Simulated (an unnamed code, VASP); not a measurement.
# SnTeS: VASP beside the unnamed code

Aim: how closely do two programs agree when they are given the same cell, functional and k mesh? The cell is taken from a series of runs on this material, whose earlier steps may have relaxed, scaled, displaced or heated it; both programs get it as it stands.

Method: plane waves, with VASP 6.6.1 beside it; PBE, in the unnamed code.

## 1. Starting point

The cell holds 3 atoms: 1 Sn, 1 S and 1 Te. Its edges and angles: a = 3.973 Å, b = 3.973 Å, c = 30.000 Å, α = 90.0°, β = 90.0°, γ = 120.0°. Vacuum lies along c.

Structure file:

```xyz
3
Lattice="3.9730 0.0000 0.0000 -1.9865 3.4407 0.0000 0.0000 0.0000 30.0000" Properties=species:S:1:pos:R:3
Sn    0.0000    0.0000   10.1132
S     0.0000    2.2938   11.5164
Te    1.9865    1.1469    8.2704
```

## 2. VASP: zone-centre phonons, PBE, pair 1

Second derivatives magnify differences that forces hide, and they need a tight electronic threshold.

Lines of VASP's logs that name or quote its potential files are left out.

Input file INCAR:

```
SYSTEM = SnTeS
PREC = Accurate
ENCUT = 500
EDIFF = 1E-08
NELM = 120
ISMEAR = 1
SIGMA = 0.2
LREAL = .FALSE.
ALGO = Normal
GGA = PE
NBANDS = 19
LORBIT = 11
LWAVE = .FALSE.
LCHARG = .FALSE.
ISIF = 2
LDIPOL = .TRUE.
IDIPOL = 3
DIPOL = 0.5 0.5 0.332
LVHAR = .TRUE.
IBRION = 8
LASPH = .TRUE.
GGA_COMPAT = .FALSE.
NELMDL = -8
KPAR = 2
```

Input file POSCAR:

```
SnTeS
1.0
    3.9729930666      0.0000000000      0.0000000000
   -1.9864965333      3.4407129248      0.0000000000
    0.0000000000      0.0000000000     30.0000000000
Sn S Te
1 1 1
Direct
    0.0000000000      0.0000000000      0.3371082242
    0.3333333333      0.6666666667      0.3838791478
    0.6666666667      0.3333333333      0.2756792946
```

Input file KPOINTS:

```
Automatic mesh
0
Gamma
12 12 1
0 0 0
```

The projector-augmented-wave data sets are Sn_d, S and Te (PBE family, release 64).

Launch:

```
> mpirun -np 2 vasp_std
```

Numbers of over 12 decimals in the logs are rounded to 6 here.

What it wrote:

```text
[banner, memory and clock lines left out]
running    2 mpi-ranks, on    1 nodes
 distrk:  each k-point on    1 cores,    2 groups
 distr:  one band on    1 cores,    1 groups

 POSCAR found type information on POSCAR SnS Te
 POSCAR found :  3 types and       3 ions
 LDA part: xc-table for (Slater+PW92), standard interpolation
 POSCAR, INCAR and KPOINTS ok, starting setup
 FFT: planning ... GRIDC
 FFT: planning ... GRID_SOFT
 FFT: planning ... GRID
 WAVECAR not read
 entering main loop
       N       E                     dE             d eps       ncg     rms          rms(c)
DAV:   1     0.167629746968E+03    0.16763E+03   -0.10023E+04   874   0.968E+02
DAV:   2     0.766318264542E+01   -0.15997E+03   -0.15678E+03   979   0.210E+02
DAV:   3    -0.112030892570E+02   -0.18866E+02   -0.18786E+02   934   0.829E+01
DAV:   4    -0.118582504899E+02   -0.65516E+00   -0.65316E+00  1055   0.184E+01
DAV:   5    -0.118737487209E+02   -0.15498E-01   -0.15497E-01  1100   0.261E+00
DAV:   6    -0.118738917237E+02   -0.14300E-03   -0.14300E-03  1051   0.235E-01
DAV:   7    -0.118738986361E+02   -0.69124E-05   -0.69124E-05  1135   0.452E-02
DAV:   8    -0.118738987301E+02   -0.93947E-07   -0.93832E-07  1054   0.547E-03    0.691E+00
DAV:   9    -0.115308569653E+02    0.34304E+00   -0.15876E+00   937   0.846E+00    0.456E+00
DAV:  10    -0.115416852085E+02   -0.10828E-01   -0.85473E-01   811   0.456E+00    0.187E+00
DAV:  11    -0.115160279139E+02    0.25657E-01   -0.33397E-01   880   0.246E+00    0.476E-01
DAV:  12    -0.115140843425E+02    0.19436E-02   -0.20324E-02   883   0.979E-01    0.376E-01
DAV:  13    -0.115142857339E+02   -0.20139E-03   -0.50912E-03   997   0.328E-01    0.248E-01
DAV:  14    -0.115141991858E+02    0.86548E-04   -0.33834E-03   948   0.276E-01    0.127E-01
[...]
DAV:  28    -0.115142928134E+02   -0.45785E-06   -0.39196E-09   784   0.330E-04    0.611E-04
DAV:  29    -0.115142930774E+02   -0.26399E-06   -0.47822E-09   777   0.239E-04    0.272E-04
DAV:  30    -0.115142931960E+02   -0.11859E-06   -0.53516E-10   782   0.124E-04    0.113E-04
DAV:  31    -0.115142932918E+02   -0.95786E-07   -0.16143E-10   651   0.808E-05    0.140E-04
DAV:  32    -0.115142933234E+02   -0.31542E-07    0.33191E-10   793   0.428E-05    0.104E-04
DAV:  33    -0.115142933409E+02   -0.17566E-07    0.38496E-10   716   0.299E-05    0.474E-05
DAV:  34    -0.115142933527E+02   -0.11806E-07    0.34705E-10   723   0.361E-05    0.304E-05
DAV:  35    -0.115142933541E+02   -0.13333E-08    0.44786E-10   569   0.134E-05
   1 F= -.11514293E+02 E0= -.11513948E+02  d E =-.103537E-02
 Linear response reoptimize wavefunctions to high precision
DAV:   1    -0.115142933561E+02   -0.20509E-08    0.43744E-10   674   0.135E-05
DAV:   2    -0.115142933561E+02    0.54570E-10    0.44540E-10   508   0.524E-06
 Linear response DOF=           6
 Linear response progress:
  Degree of freedom:   1/  6
       N       E                     dE             d eps       ncg     rms          rms(c)
RMM:   1    -0.209558742875E+00   -0.20956E+00    0.64645E-01  3304   0.129E+01
RMM:   2    -0.215059057957E+00   -0.55003E-02   -0.14973E-02  5121   0.904E-01    0.919E-02
RMM:   3    -0.214947176079E+00    0.11188E-03   -0.13084E-03  5633   0.253E-01    0.497E-02
RMM:   4    -0.214680158372E+00    0.26702E-03   -0.14032E-04  5690   0.842E-02    0.214E-02
RMM:   5    -0.214563061682E+00    0.11710E-03   -0.21764E-05  5624   0.347E-02    0.599E-03
RMM:   6    -0.214567240759E+00   -0.41791E-05   -0.35190E-06  6296   0.133E-02    0.265E-03
RMM:   7    -0.214574963976E+00   -0.77232E-05   -0.64023E-07  6217   0.513E-03    0.575E-04
RMM:   8    -0.214577632784E+00   -0.26688E-05    0.18165E-07  6337   0.217E-03    0.136E-04
[...]
RMM:   7    -0.228570481224E+00    0.78716E-04   -0.55072E-05  1509   0.343E-02    0.290E-02
RMM:   8    -0.228518041942E+00    0.52439E-04   -0.57383E-05  1487   0.316E-02    0.220E-02
RMM:   9    -0.228550420704E+00   -0.32379E-04   -0.17567E-05  1579   0.140E-02    0.112E-02
RMM:  10    -0.228635529148E+00   -0.85108E-04   -0.17969E-05  1490   0.143E-02    0.782E-03
RMM:  11    -0.228637211550E+00   -0.16824E-05   -0.27387E-06  1486   0.587E-03    0.765E-03
RMM:  12    -0.228626440282E+00    0.10771E-04   -0.55072E-06  1468   0.696E-03    0.238E-03
RMM:  13    -0.228635888364E+00   -0.94481E-05   -0.14167E-06  1527   0.256E-03    0.107E-03
RMM:  14    -0.228644503645E+00   -0.86153E-05   -0.20384E-06  1442   0.292E-03    0.726E-04
RMM:  15    -0.228642512808E+00    0.19908E-05   -0.82487E-07  1543   0.127E-03    0.711E-04
RMM:  16    -0.228643511944E+00   -0.99914E-06   -0.62074E-07  1460   0.107E-03    0.326E-04
RMM:  17    -0.228643958117E+00   -0.44617E-06   -0.22091E-07  1557   0.623E-04    0.449E-04
RMM:  18    -0.228641464619E+00    0.24935E-05   -0.33029E-07  1519   0.512E-04    0.197E-04
RMM:  19    -0.228640377364E+00    0.10873E-05   -0.37687E-08  1474   0.270E-04    0.166E-04
RMM:  20    -0.228639590028E+00    0.78734E-06   -0.67505E-08  1530   0.194E-04    0.750E-05
RMM:  21    -0.228639444357E+00    0.14567E-06   -0.30519E-08  1507   0.114E-04    0.386E-05
RMM:  22    -0.228639264213E+00    0.18014E-06   -0.26922E-08  1578   0.785E-05    0.112E-05
RMM:  23    -0.228639222012E+00    0.42201E-07   -0.14260E-08  1516   0.441E-05    0.156E-05
[...]
RMM:  10    -0.103261020681E+00   -0.16536E-06   -0.47220E-07  5814   0.104E-04    0.224E-05
RMM:  11    -0.103261290558E+00   -0.26988E-06    0.13159E-08  6140   0.466E-05    0.160E-05
RMM:  12    -0.103261281404E+00    0.91536E-08    0.28326E-07  5949   0.241E-05    0.323E-06
RMM:  13    -0.103261271161E+00    0.10243E-07   -0.34492E-08  6249   0.112E-05    0.966E-07
RMM:  14    -0.103261275025E+00   -0.38643E-08   -0.48102E-08  4781   0.750E-06    0.310E-07
 first order change of Fermi-energy   0.66325E-04
 force on displaced ion       2 direction 1 :  -1.969  -0.001  -0.000
 Linear response progress:
  Degree of freedom:   4/  6
       N       E                     dE             d eps       ncg     rms          rms(c)
RMM:   1    -0.143807959099E+00   -0.14381E+00   -0.27135E-02  1621   0.199E+00
RMM:   2    -0.129419029394E+00    0.14389E-01   -0.10335E-02  1433   0.492E-01    0.206E-01
RMM:   3    -0.128247783174E+00    0.11712E-02   -0.50731E-03  1355   0.282E-01    0.167E-01
RMM:   4    -0.126957993807E+00    0.12898E-02   -0.76066E-04  1294   0.139E-01    0.586E-02
RMM:   5    -0.127047769155E+00   -0.89775E-04   -0.14270E-04  1382   0.581E-02    0.196E-02
RMM:   6    -0.127128787559E+00   -0.81018E-04   -0.90122E-06  1485   0.183E-02    0.123E-02
RMM:   7    -0.127248975652E+00   -0.12019E-03   -0.93017E-06  1451   0.118E-02    0.222E-03
RMM:   8    -0.127262380855E+00   -0.13405E-04   -0.96485E-07  1536   0.340E-03    0.181E-03
RMM:   9    -0.127304430326E+00   -0.42049E-04   -0.12444E-06  1331   0.318E-03    0.138E-03
RMM:  10    -0.127322695477E+00   -0.18265E-04   -0.20821E-06  1432   0.199E-03    0.548E-04
RMM:  11    -0.127338625899E+00   -0.15930E-04   -0.10227E-06  1329   0.182E-03    0.318E-04
RMM:  12    -0.127339054449E+00   -0.42855E-06   -0.44685E-08  1405   0.884E-04    0.130E-04
RMM:  13    -0.127341360341E+00   -0.23059E-05    0.26009E-07  1397   0.875E-04    0.826E-05
RMM:  14    -0.127340027936E+00    0.13324E-05    0.10971E-06  1476   0.360E-04    0.478E-05
[...]
RMM:  18    -0.127337766786E+00    0.19360E-06    0.59892E-08  1474   0.461E-05    0.865E-06
RMM:  19    -0.127337712312E+00    0.54474E-07    0.44803E-08  1430   0.300E-05    0.223E-06
RMM:  20    -0.127337730464E+00   -0.18152E-07   -0.76636E-10  1411   0.171E-05    0.105E-06
RMM:  21    -0.127337777515E+00   -0.47051E-07   -0.70834E-09  1409   0.111E-05    0.874E-07
RMM:  22    -0.127337867400E+00   -0.89885E-07   -0.10898E-08  1353   0.105E-05    0.597E-07
RMM:  23    -0.127337918046E+00   -0.50646E-07   -0.66701E-09  1331   0.864E-06    0.328E-07
RMM:  24    -0.127337951276E+00   -0.33230E-07   -0.33314E-10  1218   0.828E-06    0.348E-07
RMM:  25    -0.127337954416E+00   -0.31404E-08   -0.26830E-09  1057   0.766E-06    0.791E-08
 first order change of Fermi-energy  -0.10438E+01
 force on displaced ion       2 direction 3 :   0.000   0.000  -8.308
 Linear response progress:
  Degree of freedom:   5/  6
       N       E                     dE             d eps       ncg     rms          rms(c)
RMM:   1    -0.433816597844E-01   -0.43382E-01    0.26404E-02  6358   0.881E-01
RMM:   2    -0.432599558227E-01    0.12170E-03   -0.18292E-03  5028   0.223E-01    0.617E-02
RMM:   3    -0.433819929518E-01   -0.12204E-03   -0.12125E-04  5555   0.665E-02    0.383E-02
RMM:   4    -0.435380005912E-01   -0.15601E-03   -0.23600E-05  5568   0.313E-02    0.747E-03
RMM:   5    -0.435624001659E-01   -0.24400E-04   -0.14655E-06  6003   0.850E-03    0.288E-03
RMM:   6    -0.435618580455E-01    0.54212E-06   -0.30888E-07  5573   0.330E-03    0.452E-04
RMM:   7    -0.435636578620E-01   -0.17998E-05    0.82520E-08  5984   0.917E-04    0.240E-04
RMM:   8    -0.435642402096E-01   -0.58235E-06    0.84404E-08  5780   0.339E-04    0.553E-05
RMM:   9    -0.435642884104E-01   -0.48201E-07    0.12482E-07  6244   0.110E-04    0.229E-05
RMM:  10    -0.435642424549E-01    0.45955E-07    0.51536E-08  5865   0.410E-05    0.831E-06
RMM:  11    -0.435642571146E-01   -0.14660E-07    0.63871E-09  6130   0.187E-05    0.321E-06
RMM:  12    -0.435642815293E-01   -0.24415E-07   -0.13268E-08  5701   0.821E-06    0.831E-07
RMM:  13    -0.435642808406E-01    0.68875E-09   -0.50990E-09  5494   0.367E-06    0.374E-07
 first order change of Fermi-energy  -0.34549E-04
 force on displaced ion       3 direction 1 :  -1.839  -0.000   0.000
 Linear response progress:
  Degree of freedom:   6/  6
       N       E                     dE             d eps       ncg     rms          rms(c)
RMM:   1    -0.794786409997E-01   -0.79479E-01    0.41862E-02  1574   0.141E+00
RMM:   2    -0.712669156847E-01    0.82117E-02   -0.77228E-03  1462   0.429E-01    0.197E-01
RMM:   3    -0.711238613722E-01    0.14305E-03   -0.53549E-03  1425   0.290E-01    0.174E-01
RMM:   4    -0.692706179240E-01    0.18532E-02   -0.71113E-04  1291   0.125E-01    0.604E-02
RMM:   5    -0.692909606645E-01   -0.20343E-04   -0.16069E-04  1421   0.581E-02    0.264E-02
RMM:   6    -0.693525861886E-01   -0.61626E-04   -0.10030E-05  1492   0.179E-02    0.160E-02
RMM:   7    -0.694584292578E-01   -0.10584E-03   -0.92368E-06  1394   0.125E-02    0.325E-03
RMM:   8    -0.694785893140E-01   -0.20160E-04   -0.16023E-06  1553   0.512E-03    0.210E-03
RMM:   9    -0.695321978622E-01   -0.53609E-04   -0.13152E-06  1401   0.371E-03    0.127E-03
RMM:  10    -0.695433423708E-01   -0.11145E-04   -0.49626E-07  1408   0.168E-03    0.755E-04
RMM:  11    -0.695624002956E-01   -0.19058E-04    0.16434E-07  1406   0.192E-03    0.308E-04
RMM:  12    -0.695662493120E-01   -0.38490E-05   -0.59928E-07  1414   0.831E-04    0.208E-04
RMM:  13    -0.695676626757E-01   -0.14134E-05   -0.31957E-07  1492   0.102E-03    0.107E-04
RMM:  14    -0.695672435002E-01    0.41918E-06    0.61051E-07  1501   0.232E-04    0.961E-05
RMM:  15    -0.695657351212E-01    0.15084E-05   -0.19153E-07  1450   0.413E-04    0.402E-05
RMM:  16    -0.695654580463E-01    0.27707E-06    0.26305E-07  1427   0.123E-04    0.408E-05
RMM:  17    -0.695645478759E-01    0.91017E-06   -0.49011E-08  1417   0.132E-04    0.158E-05
RMM:  18    -0.695643052243E-01    0.24265E-06    0.10967E-07  1438   0.512E-05    0.115E-05
RMM:  19    -0.695640825937E-01    0.22263E-06   -0.37828E-08  1436   0.453E-05    0.423E-06
RMM:  20    -0.695640867791E-01   -0.41853E-08    0.24929E-08  1543   0.170E-05    0.246E-06
 first order change of Fermi-energy  -0.13888E+01
 force on displaced ion       3 direction 3 :  -0.000  -0.000  -5.748
 Linear response finished
```

OUTCAR, selected parts (step 2):

```text
ion  position               nearest neighbor table
   1  0.000  0.000  0.337-   2 2.69   2 2.69   2 2.69   3 2.94   3 2.94   3 2.94
   2  0.333  0.667  0.384-   1 2.69   1 2.69   1 2.69
   3  0.667  0.333  0.276-   1 2.94   1 2.94   1 2.94

  LATTYP: Found a hexagonal cell.
 ALAT       =     3.9729930666
 C/A-ratio  =     7.5509822185

 Subroutine GETGRP returns: Found  6 space group operations
 (whereof  6 operations were pure point group operations)

The static configuration has the point symmetry C_3v.

 Found     19 irreducible k-points:

   k-points           NKPTS =     19   k-points in BZ     NKDIM =     19   number of bands    NBANDS=     19

   dimension x,y,z NGX =    30 NGY =   30 NGZ =  224
   dimension x,y,z NGXF=    60 NGYF=   60 NGZF=  448

   ENCUT  =  500.0 eV  36.75 Ry    6.06 a.u.   7.24  7.24 54.70*2*pi/ulx,y,z

   NELECT =      26.0000    total number of electrons

 k-points in reciprocal lattice and weights: Automatic mesh
   0.00000000  0.00000000  0.00000000       0.007
   0.08333333 -0.00000000  0.00000000       0.042
   0.16666667  0.00000000  0.00000000       0.042
   0.25000000  0.00000000  0.00000000       0.042
   0.33333333 -0.00000000  0.00000000       0.042
   0.41666667  0.00000000  0.00000000       0.042
   0.50000000  0.00000000  0.00000000       0.021
   0.08333333  0.08333333  0.00000000       0.042
   0.16666667  0.08333333  0.00000000       0.083
[...]
0.33333333  0.25000000  0.00000000       0.083
   0.33333333  0.33333333  0.00000000       0.014

 dipolmoment           0.000000      0.000000      0.052353 electrons x Angstroem

 average (electrostatic) potential at core
       1-110.5149       2 -94.5716       3 -97.1015

  Total       -0.9351509     -0.9351509      0.0015052     -0.0000000      0.0000000      0.0000000
  in kB       -3.6534634     -3.6534634      0.0058805     -0.0000000      0.0000000      0.0000000
  external PRESSURE =      -2.4336821 kB  Pullay stress =       0.0000000 kB

  energy-cutoff  :      500.00
  volume of cell :      410.10
      direct lattice vectors                 reciprocal lattice vectors
     3.972993067  0.000000000  0.000000000     0.251699407  0.145318721  0.000000000
    -1.986496533  3.440712925  0.000000000     0.000000000  0.290637441  0.000000000
     0.000000000  0.000000000 30.000000000     0.000000000  0.000000000  0.033333333

 POSITION                                       TOTAL-FORCE (eV/Angst)
 -----------------------------------------------------------------------------------
      0.00000      0.00000     10.11325        -0.000000      0.000000      0.004245
     -0.00000      2.29381     11.51637         0.000000     -0.000000      0.003870
      1.98650      1.14690      8.27038        -0.000000      0.000000     -0.008115
 -----------------------------------------------------------------------------------
    total drift:                               -0.000000     -0.000000     -0.000282

 Eigenvectors and eigenvalues of the dynamical matrix
 ----------------------------------------------------

   1 f  =    8.505605 THz    53.442290 2PiTHz  283.716431 cm-1    35.176338 meV
             X         Y         Z           dx          dy          dz
      0.000000  0.000000 10.113247     0.000000    0.000000   -0.357726
     -0.000000  2.293809 11.516374     0.000000    0.000000    0.932451
      1.986497  1.146904  8.270379    -0.000000   -0.000000    0.050666

   2 f  =    4.239316 THz    26.636405 2PiTHz  141.408345 cm-1    17.532392 meV
             X         Y         Z           dx          dy          dz
      0.000000  0.000000 10.113247     0.000000   -0.438726   -0.000000
     -0.000000  2.293809 11.516374    -0.000000    0.898274   -0.000000
      1.986497  1.146904  8.270379     0.000000   -0.024971   -0.000000

   3 f  =    4.239316 THz    26.636405 2PiTHz  141.408345 cm-1    17.532392 meV
             X         Y         Z           dx          dy          dz
      0.000000  0.000000 10.113247     0.438726    0.000000   -0.000000
     -0.000000  2.293809 11.516374    -0.898274   -0.000000   -0.000000
      1.986497  1.146904  8.270379     0.024971    0.000000    0.000000

   4 f  =    3.782322 THz    23.765029 2PiTHz  126.164675 cm-1    15.642419 meV
             X         Y         Z           dx          dy          dz
      0.000000  0.000000 10.113247     0.000000    0.000000    0.411544
     -0.000000  2.293809 11.516374     0.000000    0.000000    0.206124
      1.986497  1.146904  8.270379    -0.000000   -0.000000   -0.887775

   5 f  =    2.540738 THz    15.963927 2PiTHz   84.749892 cm-1    10.507643 meV
             X         Y         Z           dx          dy          dz
      0.000000  0.000000 10.113247     0.000001   -0.614697    0.000000
     -0.000000  2.293809 11.516374     0.000001   -0.279722    0.000000
      1.986497  1.146904  8.270379    -0.000001    0.737498   -0.000000

   6 f  =    2.540738 THz    15.963927 2PiTHz   84.749892 cm-1    10.507643 meV
             X         Y         Z           dx          dy          dz
      0.000000  0.000000 10.113247     0.614697    0.000001    0.000000
     -0.000000  2.293809 11.516374     0.279722    0.000001    0.000000
      1.986497  1.146904  8.270379    -0.737498   -0.000001    0.000000

   7 f/i=    0.009765 THz     0.061354 2PiTHz    0.325716 cm-1     0.040384 meV
             X         Y         Z           dx          dy          dz
      0.000000  0.000000 10.113247    -0.655234    0.018346    0.000000
     -0.000000  2.293809 11.516374    -0.338777    0.009485    0.000000
      1.986497  1.146904  8.270379    -0.674623    0.018889    0.000000

   8 f/i=    0.009765 THz     0.061354 2PiTHz    0.325716 cm-1     0.040384 meV
             X         Y         Z           dx          dy          dz
      0.000000  0.000000 10.113247    -0.018346   -0.655234   -0.000000
     -0.000000  2.293809 11.516374    -0.009485   -0.338777   -0.000000
      1.986497  1.146904  8.270379    -0.018889   -0.674623    0.000000

   9 f/i=    1.468266 THz     9.225390 2PiTHz   48.976098 cm-1     6.072259 meV
             X         Y         Z           dx          dy          dz
      0.000000  0.000000 10.113247    -0.000000    0.000000   -0.838250
     -0.000000  2.293809 11.516374    -0.000000    0.000000   -0.296729
      1.986497  1.146904  8.270379    -0.000000    0.000000   -0.457481

 ELASTIC MODULI CONTR FROM IONIC RELAXATION (kBar)
 Direction    XX          YY          ZZ          XY          YZ          ZX
 --------------------------------------------------------------------------------
 XX         -66.1473    -37.6835    -70.9323      0.0000      7.8943     -0.0000
 YY         -37.6835    -66.1473    -70.9323      0.0000     -7.8943     -0.0000
 ZZ         -70.9323    -70.9323   -122.3949      0.0000      0.0000     -0.0000
 XY           0.0000      0.0000      0.0000    -14.2319     -0.0000     16.0257
 YZ           7.8943     -7.8943      0.0000     -0.0000    -22.5855      0.0000
 ZX          -0.0000     -0.0000     -0.0000     16.0257      0.0000    -69.9360
 --------------------------------------------------------------------------------

 vacuum level on the upper side and lower side of the slab         2.580         1.887
```

Energies printed during the response cycles are not total energies of the cell.

## Going back: the dipole correction in a response run

The input of VASP's phonon run in step 2 combines linear response (IBRION = 8) with the dipole correction (LDIPOL). VASP doesn't warn of that, but in this version the combination can spoil the modes that move atoms along the normal. The modes show it: a free slab can be moved in any direction at no cost, so three of them must be zero, yet only two lie within 10 cm⁻¹ of zero.

The rerun leaves the dipole correction out. Changes to INCAR:

```diff
-LDIPOL = .TRUE.
-IDIPOL = 3
-DIPOL = 0.5 0.5 0.332
-LVHAR = .TRUE.
-KPAR = 2
+KPAR = 8
```

KPAR shares the k points among the ranks. The runs of the test:

| run | LDIPOL |
| --- | --- |
| first run | on |
| rerun | off |
| finite displacements | on |

The modes in cm⁻¹, with imaginary ones negative and each column sorted, so that a row need not be the same vibration throughout:

| no. | first run | rerun | finite displacements |
| --- | --- | --- | --- |
| 1 | -49.0 | -0.3 | -0.2 |
| 2 | -0.3 | -0.3 | -0.1 |
| 3 | -0.3 | -0.2 | -0.1 |
| 4 | 84.7 | 84.8 | 84.8 |
| 5 | 84.7 | 84.8 | 84.8 |
| 6 | 126.2 | 136.6 | 136.7 |
| 7 | 141.4 | 141.3 | 141.4 |
| 8 | 141.4 | 141.3 | 141.4 |
| 9 | 283.7 | 273.3 | 273.7 |

Finite displacements (IBRION = 6) are an independent check, and do work with the dipole correction. Row by row, the rerun and that check differ by at most 0.4 cm⁻¹. The first run was on 2 MPI ranks of AMD EPYC 7R43 (Zen 3), shared host. The new runs used another build of VASP 6.6.1, on 8 MPI ranks of AMD EPYC (Zen 5) in a virtual machine, shared host.

Row by row, the first run and the rerun differ most at no. 1 (-49.0 against -0.3 cm⁻¹), no. 6 (126.2 against 136.6 cm⁻¹) and no. 9 (283.7 against 273.3 cm⁻¹). These values supersede the first ones. Other numbers and conclusions above still rest on the first settings, and may be off too.

(Continued in part 2 of 2.)

[Lines on the potential files, build, host, timing and source positions are cut from VASP's logs without a mark.]

[Logs are printed without paths, hosts, clocks, repeated set-up lines and the standing remarks that a program may print on its own settings, such as how far it seeks lower states.]

[Hosts, paths, dates, database ids (printed as entryN), source tags and the programs' standing remarks are cut or masked in the printed files.]

[VASP runs that did not converge can be left out without a line of their own.]
